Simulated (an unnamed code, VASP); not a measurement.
# HfO2: VASP beside the unnamed code

Aim: how closely do two programs agree when they are given the same cell, functional and k mesh? The cell is taken from a series of runs on this material, whose earlier steps may have relaxed, scaled, displaced or heated it; both programs get it as it stands.

Main program and level: unnamed code; plane waves, with VASP 6.6.1 beside it; PBE.

### 1. Starting point

The cell holds 3 atoms: 1 Hf and 2 O. Cell: a = 3.118 Å, b = 3.189 Å, c = 28.700 Å, α = 90.0°, β = 90.0°, γ = 119.3°. Vacuum lies along c.

As a file:

```xyz
3
Lattice="3.1181 0.0000 0.0000 -1.5591 2.7814 0.0000 0.0000 0.0000 28.7000" Properties=species:S:1:pos:R:3
Hf    0.0000    1.8543   10.0000
O     1.5591    0.9271   11.1589
O     1.5591    0.9271    8.8411
```

### 2. VASP: zone-centre phonons, PBE

Second derivatives magnify differences that forces hide, and they need a tight electronic threshold.

Lines of VASP's logs that name or quote its potential files are left out.

Contents of INCAR:

```
SYSTEM = HfO2
PREC = Accurate
ENCUT = 600
EDIFF = 1E-08
NELM = 120
ISMEAR = 0
SIGMA = 0.01
LREAL = .FALSE.
ALGO = Normal
GGA = PE
NBANDS = 17
LASPH = .TRUE.
LORBIT = 11
LWAVE = .FALSE.
LCHARG = .FALSE.
ISIF = 2
LDIPOL = .TRUE.
IDIPOL = 3
DIPOL = 0.5 0.5 0.348
LVHAR = .TRUE.
IBRION = 8
GGA_COMPAT = .FALSE.
EFERMI = MIDGAP
NELMDL = -8
KPAR = 2
```

Contents of POSCAR:

```
HfO2
1.0
    3.1181450886      0.0000000000      0.0000000000
   -1.5590725443      2.7814046452      0.0000000000
    0.0000000000      0.0000000000     28.7000000000
Hf O
1 2
Direct
    0.3333307265      0.6666614530      0.3484320557
    0.6666679701      0.3333359402      0.3888127526
    0.6666679701      0.3333359402      0.3080513588
```

Contents of KPOINTS:

```
Automatic mesh
0
Gamma
12 12 1
0 0 0
```

PAW data sets: Hf_pv and O (PBE family, release 64).

Launch:

```
$ mpirun -np 2 vasp_std
```

Numbers of over 12 decimals in the logs are rounded to 6 here.

What it wrote:

```text
[banner, memory and clock lines left out]
running    2 mpi-ranks, on    1 nodes
 distrk:  each k-point on    1 cores,    2 groups
 distr:  one band on    1 cores,    1 groups

 POSCAR found type information on POSCAR HfO
 POSCAR found :  2 types and       3 ions
 LDA part: xc-table for (Slater+PW92), standard interpolation
 POSCAR, INCAR and KPOINTS ok, starting setup
 FFT: planning ... GRIDC
 FFT: planning ... GRID_SOFT
 FFT: planning ... GRID
 WAVECAR not read
 entering main loop
       N       E                     dE             d eps       ncg     rms          rms(c)
DAV:   1     0.150329109448E+03    0.15033E+03   -0.10773E+04  1806   0.107E+03
DAV:   2    -0.115468790592E+02   -0.16188E+03   -0.15607E+03  2037   0.222E+02
DAV:   3    -0.334503926200E+02   -0.21904E+02   -0.21832E+02  1792   0.840E+01
DAV:   4    -0.338401765323E+02   -0.38978E+00   -0.38852E+00  2276   0.123E+01
DAV:   5    -0.338437997475E+02   -0.36232E-02   -0.36187E-02  1990   0.114E+00
DAV:   6    -0.338438795884E+02   -0.79841E-04   -0.79805E-04  2152   0.166E-01
DAV:   7    -0.338438823974E+02   -0.28090E-05   -0.28083E-05  2091   0.285E-02
DAV:   8    -0.338438825147E+02   -0.11723E-06   -0.11721E-06  2169   0.564E-03    0.461E+01
DAV:   9    -0.283826458873E+02    0.54612E+01   -0.27166E+01  1622   0.351E+01    0.442E+01
DAV:  10    -0.281626739807E+02    0.21997E+00   -0.17140E+00  1817   0.921E+00    0.327E+01
DAV:  11    -0.281228956404E+02    0.39778E-01   -0.47638E-01  1832   0.617E+00    0.102E+01
DAV:  12    -0.280947297526E+02    0.28166E-01   -0.56268E-02  1645   0.194E+00    0.120E+00
DAV:  13    -0.280947898907E+02   -0.60138E-04   -0.44430E-03  2161   0.466E-01    0.618E-01
DAV:  14    -0.280947485610E+02    0.41330E-04   -0.18632E-04  1962   0.936E-02    0.287E-01
[...]
DAV:  23    -0.280950347951E+02   -0.58544E-05   -0.24254E-07  1869   0.113E-03    0.135E-04
DAV:  24    -0.280950362143E+02   -0.14191E-05   -0.20176E-08  1807   0.366E-04    0.316E-04
DAV:  25    -0.280950370750E+02   -0.86076E-06   -0.14332E-08  1630   0.295E-04    0.210E-04
DAV:  26    -0.280950374423E+02   -0.36725E-06   -0.42098E-09  1694   0.181E-04    0.139E-04
DAV:  27    -0.280950375072E+02   -0.64930E-07   -0.65494E-11  1579   0.815E-05    0.329E-05
DAV:  28    -0.280950375237E+02   -0.16508E-07    0.37371E-10  1076   0.373E-05    0.117E-05
DAV:  29    -0.280950375339E+02   -0.10216E-07    0.40206E-10  1139   0.324E-05    0.569E-06
DAV:  30    -0.280950375388E+02   -0.48551E-08    0.41679E-10  1029   0.203E-05
   1 F= -.28095038E+02 E0= -.28095038E+02  d E =0.000000E+00
 Linear response reoptimize wavefunctions to high precision
DAV:   1    -0.280950375379E+02    0.88266E-09    0.42555E-10  1303   0.740E-06
DAV:   2    -0.280950375379E+02    0.14552E-10    0.42844E-10   812   0.211E-06
 Linear response DOF=           6
 Linear response progress:
  Degree of freedom:   1/  6
       N       E                     dE             d eps       ncg     rms          rms(c)
RMM:   1    -0.217257187631E+00   -0.21726E+00    0.27866E+00  2931   0.103E+01
RMM:   2    -0.211495740603E+00    0.57614E-02   -0.30042E-02  3896   0.119E+00    0.101E+00
RMM:   3    -0.210697890926E+00    0.79785E-03   -0.10120E-03  4703   0.180E-01    0.572E-01
RMM:   4    -0.209904307028E+00    0.79358E-03   -0.21859E-04  5256   0.982E-02    0.190E-01
RMM:   5    -0.209635900544E+00    0.26841E-03   -0.42987E-05  5336   0.341E-02    0.241E-02
RMM:   6    -0.209652571150E+00   -0.16671E-04   -0.70242E-06  5226   0.118E-02    0.219E-02
RMM:   7    -0.209651178734E+00    0.13924E-05   -0.24378E-06  5816   0.313E-03    0.202E-02
RMM:   8    -0.209640752853E+00    0.10426E-04   -0.13438E-06  5085   0.227E-03    0.746E-03
RMM:   9    -0.209642029514E+00   -0.12767E-05   -0.67689E-06  5365   0.822E-04    0.350E-03
RMM:  10    -0.209641674213E+00    0.35530E-06   -0.31816E-06  5874   0.295E-04    0.960E-04
RMM:  11    -0.209641584890E+00    0.89323E-07   -0.14262E-06  5584   0.115E-04    0.205E-04
RMM:  12    -0.209641665818E+00   -0.80928E-07   -0.88769E-07  5924   0.553E-05    0.179E-04
RMM:  13    -0.209641713424E+00   -0.47605E-07   -0.50666E-07  5731   0.304E-05    0.737E-06
RMM:  14    -0.209641727251E+00   -0.13827E-07   -0.25081E-07  5571   0.182E-05    0.383E-05
[...]
RMM:   4    -0.212085893109E+00    0.75693E-03   -0.16938E-04  2997   0.947E-02    0.191E-01
RMM:   5    -0.211813098274E+00    0.27279E-03   -0.16611E-05  3043   0.347E-02    0.212E-02
RMM:   6    -0.211831961423E+00   -0.18863E-04   -0.29068E-05  3007   0.120E-02    0.198E-02
RMM:   7    -0.211829477410E+00    0.24840E-05   -0.13191E-05  3329   0.326E-03    0.178E-02
RMM:   8    -0.211823767011E+00    0.57104E-05   -0.52729E-06  3012   0.142E-03    0.765E-03
RMM:   9    -0.211818185422E+00    0.55816E-05   -0.45593E-06  3028   0.116E-03    0.221E-03
RMM:  10    -0.211818621356E+00   -0.43593E-06   -0.46492E-06  3158   0.355E-04    0.725E-04
RMM:  11    -0.211818582271E+00    0.39085E-07   -0.19590E-06  3412   0.143E-04    0.170E-04
RMM:  12    -0.211818448269E+00    0.13400E-06   -0.11483E-06  2968   0.112E-04    0.419E-05
RMM:  13    -0.211818434643E+00    0.13626E-07   -0.78736E-07  3382   0.413E-05    0.238E-05
RMM:  14    -0.211818428870E+00    0.57733E-08   -0.37470E-07  3062   0.357E-05    0.387E-05
[...]
RMM:  12    -0.285282704485E+00   -0.11648E-05    0.11054E-06  2827   0.448E-03    0.141E-03
RMM:  13    -0.285287752909E+00   -0.50484E-05    0.96167E-06  2826   0.297E-03    0.125E-03
RMM:  14    -0.285282514809E+00    0.52381E-05   -0.55821E-07  2821   0.142E-03    0.331E-04
[...]
RMM:  20    -0.285263148940E+00    0.48025E-06   -0.27817E-07  2845   0.985E-05    0.152E-05
RMM:  21    -0.285263104513E+00    0.44427E-07   -0.15458E-07  2964   0.234E-05    0.313E-06
RMM:  22    -0.285263117458E+00   -0.12945E-07   -0.48755E-08  2689   0.279E-05    0.252E-06
RMM:  23    -0.285263140172E+00   -0.22714E-07   -0.23176E-08  2694   0.172E-05    0.205E-06
RMM:  24    -0.285263250301E+00   -0.11013E-06   -0.46970E-08  2756   0.146E-05    0.172E-06
RMM:  25    -0.285263293373E+00   -0.43071E-07   -0.18166E-08  2749   0.110E-05    0.991E-07
RMM:  26    -0.285263329826E+00   -0.36454E-07    0.69643E-09  2614   0.108E-05    0.756E-07
RMM:  27    -0.285263338938E+00   -0.91114E-08    0.19926E-08  2200   0.975E-06    0.522E-07
 first order change of Fermi-energy   0.86299E-01
 force on displaced ion       1 direction 3 :   0.000  -0.004 -31.856
 Linear response progress:
  Degree of freedom:   4/  6
       N       E                     dE             d eps       ncg     rms          rms(c)
RMM:   1    -0.360639819475E+00   -0.36064E+00    0.30486E-01  5767   0.382E+00
RMM:   2    -0.357489842776E+00    0.31500E-02   -0.84374E-03  3828   0.621E-01    0.578E-01
RMM:   3    -0.358767552339E+00   -0.12777E-02   -0.73042E-04  3848   0.177E-01    0.348E-01
RMM:   4    -0.361100665152E+00   -0.23331E-02   -0.68064E-04  3741   0.181E-01    0.297E-02
RMM:   5    -0.360776125431E+00    0.32454E-03   -0.41983E-05  4138   0.358E-02    0.203E-02
RMM:   6    -0.360665796651E+00    0.11033E-03   -0.37059E-06  4300   0.126E-02    0.104E-02
RMM:   7    -0.360670496122E+00   -0.46995E-05   -0.40659E-07  4427   0.347E-03    0.617E-03
RMM:   8    -0.360669600854E+00    0.89527E-06   -0.29652E-08  4713   0.108E-03    0.400E-03
RMM:   9    -0.360671560630E+00   -0.19598E-05   -0.13126E-08  4608   0.561E-04    0.214E-03
RMM:  10    -0.360673968745E+00   -0.24081E-05   -0.70982E-09  4476   0.585E-04    0.257E-04
RMM:  11    -0.360673172304E+00    0.79644E-06   -0.77763E-09  4485   0.114E-04    0.587E-05
RMM:  12    -0.360673245918E+00   -0.73615E-07   -0.25145E-08  4909   0.380E-05    0.255E-05
RMM:  13    -0.360673327513E+00   -0.81595E-07   -0.93110E-09  4880   0.197E-05    0.173E-05
RMM:  14    -0.360673308987E+00    0.18526E-07   -0.18495E-10  4653   0.149E-05    0.597E-06
RMM:  15    -0.360673315540E+00   -0.65537E-08    0.13809E-08  4096   0.130E-05    0.336E-06
 first order change of Fermi-energy  -0.40480E-04
 force on displaced ion       2 direction 1 :  -1.379   0.050  -0.004
 Linear response progress:
  Degree of freedom:   5/  6
       N       E                     dE             d eps       ncg     rms          rms(c)
RMM:   1    -0.361836149058E+00   -0.36184E+00    0.30017E-01  3323   0.381E+00
RMM:   2    -0.357916353553E+00    0.39198E-02   -0.84270E-03  2209   0.620E-01    0.568E-01
RMM:   3    -0.359174804798E+00   -0.12585E-02   -0.77895E-04  2245   0.180E-01    0.343E-01
RMM:   4    -0.361487891532E+00   -0.23131E-02   -0.71155E-04  2161   0.183E-01    0.305E-02
RMM:   5    -0.361146556089E+00    0.34134E-03   -0.46887E-05  2470   0.380E-02    0.221E-02
RMM:   6    -0.361043895046E+00    0.10266E-03   -0.58283E-06  2532   0.141E-02    0.128E-02
RMM:   7    -0.361026390262E+00    0.17505E-04   -0.47727E-07  2684   0.365E-03    0.109E-02
RMM:   8    -0.361037949381E+00   -0.11559E-04   -0.13325E-07  2532   0.222E-03    0.361E-03
RMM:   9    -0.361035501016E+00    0.24484E-05   -0.29554E-08  2559   0.133E-03    0.495E-04
RMM:  10    -0.361037947481E+00   -0.24465E-05   -0.36098E-09  2726   0.303E-04    0.362E-04
RMM:  11    -0.361038606556E+00   -0.65907E-06   -0.24200E-09  2593   0.155E-04    0.743E-05
RMM:  12    -0.361038603682E+00    0.28738E-08   -0.84009E-09  2728   0.433E-05    0.379E-05
 first order change of Fermi-energy  -0.76300E+00
 force on displaced ion       2 direction 2 :   0.000  -1.138   0.524
 Linear response progress:
  Degree of freedom:   6/  6
       N       E                     dE             d eps       ncg     rms          rms(c)
RMM:   1    -0.414611427984E+00   -0.41461E+00    0.22947E-01  3551   0.399E+00
RMM:   2    -0.389239058467E+00    0.25372E-01   -0.12390E-02  2381   0.762E-01    0.693E-01
RMM:   3    -0.389662730986E+00   -0.42367E-03   -0.70193E-03  2207   0.453E-01    0.452E-01
RMM:   4    -0.389742192165E+00   -0.79461E-04   -0.34014E-03  2223   0.323E-01    0.280E-01
RMM:   5    -0.390215885530E+00   -0.47369E-03   -0.67932E-04  2291   0.149E-01    0.383E-02
RMM:   6    -0.390101684178E+00    0.11420E-03   -0.26650E-05  2424   0.292E-02    0.329E-02
RMM:   7    -0.390116207337E+00   -0.14523E-04   -0.34371E-06  2505   0.138E-02    0.100E-02
RMM:   8    -0.390126996833E+00   -0.10789E-04   -0.29312E-07  2574   0.367E-03    0.452E-03
RMM:   9    -0.390140145092E+00   -0.13148E-04   -0.43838E-07  2522   0.259E-03    0.199E-03
RMM:  10    -0.390158246945E+00   -0.18102E-04   -0.69337E-07  2713   0.240E-03    0.834E-04
RMM:  11    -0.390167213401E+00   -0.89665E-05   -0.44375E-07  2760   0.144E-03    0.795E-04
RMM:  12    -0.390169871698E+00   -0.26583E-05   -0.14575E-06  2796   0.163E-03    0.598E-04
RMM:  13    -0.390167626809E+00    0.22449E-05   -0.18460E-06  2828   0.764E-04    0.448E-04
RMM:  14    -0.390164494208E+00    0.31326E-05   -0.22148E-06  2807   0.396E-04    0.138E-04
[...]
RMM:  18    -0.390159968994E+00    0.47230E-06   -0.15412E-07  2666   0.744E-05    0.401E-06
RMM:  19    -0.390159894855E+00    0.74139E-07   -0.10549E-07  2654   0.479E-05    0.353E-06
RMM:  20    -0.390159872853E+00    0.22002E-07   -0.61079E-08  2596   0.366E-05    0.548E-06
RMM:  21    -0.390159914321E+00   -0.41469E-07   -0.52690E-08  2547   0.249E-05    0.127E-06
RMM:  22    -0.390159963799E+00   -0.49478E-07   -0.51056E-08  2544   0.213E-05    0.997E-07
RMM:  23    -0.390159993153E+00   -0.29354E-07   -0.90341E-09  2386   0.170E-05    0.208E-07
RMM:  24    -0.390160007324E+00   -0.14171E-07   -0.91052E-09  2413   0.153E-05    0.171E-07
RMM:  25    -0.390160011794E+00   -0.44697E-08   -0.70788E-09  2026   0.146E-05    0.882E-08
 first order change of Fermi-energy  -0.24420E+01
 force on displaced ion       2 direction 3 :   0.000   0.646 -18.658
 Linear response finished
```

Parts of OUTCAR (step 2):

```text
ion  position               nearest neighbor table
   1  0.333  0.667  0.348-   2 2.15   3 2.15   2 2.15   3 2.15   2 2.19   3 2.19
   2  0.667  0.333  0.389-   1 2.15   1 2.15   1 2.19
   3  0.667  0.333  0.308-   1 2.15   1 2.15   1 2.19

  LATTYP: Found a base centered orthorhombic cell.
 ALAT       =     3.1181450886
 B/A-ratio  =     1.7840123318
 C/A-ratio  =     9.2041900503

 Subroutine GETGRP returns: Found  4 space group operations
 (whereof  2 operations were pure point group operations)

The static configuration has the point symmetry C_1h.
 The point group associated with its full space group is C_2v.

 Found     43 irreducible k-points:

   k-points           NKPTS =     43   k-points in BZ     NKDIM =     43   number of bands    NBANDS=     17

   dimension x,y,z NGX =    28 NGY =   28 NGZ =  240
   dimension x,y,z NGXF=    56 NGYF=   56 NGZF=  480

   ENCUT  =  600.0 eV  44.10 Ry    6.64 a.u.   6.23  6.37 57.32*2*pi/ulx,y,z

   NELECT =      22.0000    total number of electrons

 k-points in reciprocal lattice and weights: Automatic mesh
   0.00000000  0.00000000  0.00000000       0.007
   0.08333333  0.00000000  0.00000000       0.028
   0.16666667  0.00000000  0.00000000       0.028
   0.25000000  0.00000000  0.00000000       0.028
   0.33333333  0.00000000  0.00000000       0.028
   0.41666667 -0.00000000  0.00000000       0.028
   0.50000000  0.00000000  0.00000000       0.014
   0.00000000  0.08333333  0.00000000       0.014
   0.08333333  0.08333333  0.00000000       0.028
[...]
0.16666667  0.41666667  0.00000000       0.014
   0.00000000  0.50000000  0.00000000       0.007

 dipolmoment           0.000000      0.000000     -0.000000 electrons x Angstroem

 average (electrostatic) potential at core
       1 -48.2523       2 -80.2431       3 -80.2431

  Total       -1.7043362     -3.1045181     -0.4287087      0.0000000      0.0000000      0.0000000
  in kB      -10.9704254    -19.9830782     -2.7595008      0.0000000      0.0000000      0.0000000
  external PRESSURE =     -11.2376682 kB  Pullay stress =       0.0000000 kB

  energy-cutoff  :      600.00
  volume of cell :      248.91
      direct lattice vectors                 reciprocal lattice vectors
     3.118145089  0.000000000  0.000000000     0.320703486  0.179765285  0.000000000
    -1.559072544  2.781404645  0.000000000     0.000000000  0.359530571  0.000000000
     0.000000000  0.000000000 28.700000000     0.000000000  0.000000000  0.034843206

 POSITION                                       TOTAL-FORCE (eV/Angst)
 -----------------------------------------------------------------------------------
      0.00000      1.85426     10.00000         0.000000     -0.013521      0.000000
      1.55907      0.92714     11.15893        -0.000000      0.006761     -0.149252
      1.55907      0.92714      8.84107        -0.000000      0.006761      0.149252
 -----------------------------------------------------------------------------------
    total drift:                                0.000001      0.000277     -0.000118

 Eigenvectors and eigenvalues of the dynamical matrix
 ----------------------------------------------------

   1 f  =   20.349422 THz   127.859192 2PiTHz  678.783668 cm-1    84.158411 meV
             X         Y         Z           dx          dy          dz
      0.000000  1.854255 10.000000    -0.000000   -0.009886   -0.000000
      1.559073  0.927142 11.158926     0.000000    0.016097   -0.706889
      1.559073  0.927142  8.841074     0.000000    0.016097    0.706889

   2 f  =   14.209237 THz    89.279271 2PiTHz  473.969138 cm-1    58.764657 meV
             X         Y         Z           dx          dy          dz
      0.000000  1.854255 10.000000    -0.000000    0.000000    0.471477
      1.559073  0.927142 11.158926     0.000000    0.031089   -0.622807
      1.559073  0.927142  8.841074     0.000000   -0.031089   -0.622807

   3 f  =   10.165779 THz    63.873474 2PiTHz  339.093893 cm-1    42.042266 meV
             X         Y         Z           dx          dy          dz
      0.000000  1.854255 10.000000     0.389610   -0.000000   -0.000000
      1.559073  0.927142 11.158926    -0.651231    0.000000   -0.000000
      1.559073  0.927142  8.841074    -0.651231    0.000000   -0.000000

   4 f  =    9.919935 THz    62.328789 2PiTHz  330.893408 cm-1    41.025535 meV
             X         Y         Z           dx          dy          dz
      0.000000  1.854255 10.000000     0.000000    0.389581    0.000000
      1.559073  0.927142 11.158926    -0.000000   -0.651003   -0.017549
      1.559073  0.927142  8.841074    -0.000000   -0.651003    0.017549

   5 f/i=    0.003265 THz     0.020513 2PiTHz    0.108901 cm-1     0.013502 meV
             X         Y         Z           dx          dy          dz
      0.000000  1.854255 10.000000     0.920980   -0.000000    0.000000
      1.559073  0.927142 11.158926     0.275496   -0.000000    0.000000
      1.559073  0.927142  8.841074     0.275496   -0.000000   -0.000000

   6 f/i=    0.005126 THz     0.032209 2PiTHz    0.170992 cm-1     0.021200 meV
             X         Y         Z           dx          dy          dz
      0.000000  1.854255 10.000000    -0.000000   -0.920939    0.000000
      1.559073  0.927142 11.158926    -0.000000   -0.275564    0.000165
      1.559073  0.927142  8.841074    -0.000000   -0.275564   -0.000165

   7 f/i=    1.266489 THz     7.957588 2PiTHz   42.245541 cm-1     5.237777 meV
             X         Y         Z           dx          dy          dz
      0.000000  1.854255 10.000000     0.000000   -0.000000   -0.881713
      1.559073  0.927142 11.158926     0.000000    0.030281   -0.332226
      1.559073  0.927142  8.841074     0.000000   -0.030281   -0.332226

   8 f/i=    6.747305 THz    42.394566 2PiTHz  225.065861 cm-1    27.904598 meV
             X         Y         Z           dx          dy          dz
      0.000000  1.854255 10.000000     0.000000    0.000000   -0.000000
      1.559073  0.927142 11.158926    -0.707107   -0.000000   -0.000000
      1.559073  0.927142  8.841074     0.707107    0.000000   -0.000000

   9 f/i=    7.031044 THz    44.177355 2PiTHz  234.530397 cm-1    29.078050 meV
             X         Y         Z           dx          dy          dz
      0.000000  1.854255 10.000000    -0.000000    0.000000   -0.017061
      1.559073  0.927142 11.158926     0.000000   -0.705774   -0.041688
      1.559073  0.927142  8.841074    -0.000000    0.705774   -0.041688

 ELASTIC MODULI CONTR FROM IONIC RELAXATION (kBar)
 Direction    XX          YY          ZZ          XY          YZ          ZX
 --------------------------------------------------------------------------------
 XX         -14.0585    -13.5829    -81.7740      0.0000      0.0000      0.0000
 YY         -13.5829    -19.7735    -76.8957      0.0000     -0.0000      0.0000
 ZZ         -81.7740    -76.8957   -476.3243      0.0000      0.0000      0.0000
 XY           0.0000      0.0000      0.0000     -0.5842      0.0000      0.0000
 YZ           0.0000     -0.0000      0.0000      0.0000     -0.3773     -0.0000
 ZX           0.0000      0.0000      0.0000      0.0000     -0.0000     -0.0000
 --------------------------------------------------------------------------------

 vacuum level on the upper side and lower side of the slab         1.629         1.629
```

The gap is read on the k-mesh alone, so it is an upper bound where the band edges lie off the mesh. Energies printed during the response cycles are not total energies of the cell. Harder data sets than Hf_pv exist (the GW ones), and pressures, volumes and forces can shift noticeably with them.

### Correction: the dipole correction in a response run

The input of VASP's phonon run in step 2 combines linear response (IBRION = 8) with the dipole correction (LDIPOL). VASP doesn't warn of that, but in this version the combination can spoil the modes that move atoms along the normal. The modes show it: a free slab can be moved in any direction at no cost, so three of them must be zero, yet only two lie within 10 cm⁻¹ of zero.

The rerun leaves the dipole correction out. Changes to INCAR:

```diff
-LDIPOL = .TRUE.
-IDIPOL = 3
-DIPOL = 0.5 0.5 0.348
-LVHAR = .TRUE.
-KPAR = 2
+KPAR = 8
```

KPAR shares the k points among the ranks. The runs of the test:

| run | LDIPOL |
| --- | --- |
| first run | on |
| rerun | off |
| finite displacements | on |

The modes in cm⁻¹, with imaginary ones negative and each column sorted, so that a row need not be the same vibration throughout:

| no. | first run | rerun | finite displacements |
| --- | --- | --- | --- |
| 1 | -234.5 | -234.0 | -234.1 |
| 2 | -225.1 | -225.1 | -225.7 |
| 3 | -42.2 | -0.2 | -0.1 |
| 4 | -0.2 | -0.1 | 0.0 |
| 5 | -0.1 | 0.3 | 0.1 |
| 6 | 330.9 | 330.9 | 330.7 |
| 7 | 339.1 | 339.1 | 339.0 |
| 8 | 474.0 | 511.8 | 517.4 |
| 9 | 678.8 | 678.2 | 678.2 |

Finite displacements (IBRION = 6) are an independent check, and do work with the dipole correction. Row by row, the rerun and that check differ by at most 5.7 cm⁻¹. Differences are taken before rounding. The first run was on 2 MPI ranks of AMD EPYC 7R43 (Zen 3), shared host. The new runs used another build of VASP 6.6.1, on 8 MPI ranks of AMD EPYC (Zen 4) in a virtual machine, shared host.

Row by row, the first run and the rerun differ most at no. 3 (-42.2 against -0.2 cm⁻¹) and no. 8 (474.0 against 511.8 cm⁻¹). The new values replace the first ones. The other numbers above are still those of the first settings.

(Continued in part 2 of 2.)

[Lines on the potential files, build, host, timing and source positions are cut from VASP's logs without a mark.]

[Logs are printed without paths, hosts, clocks, repeated set-up lines and the standing remarks that a program may print on its own settings, such as how far it seeks lower states.]

[Hosts, paths, dates, database ids (printed as entryN), source tags and the programs' standing remarks are cut or masked in the printed files.]

[VASP runs that did not converge can be left out without a line of their own.]
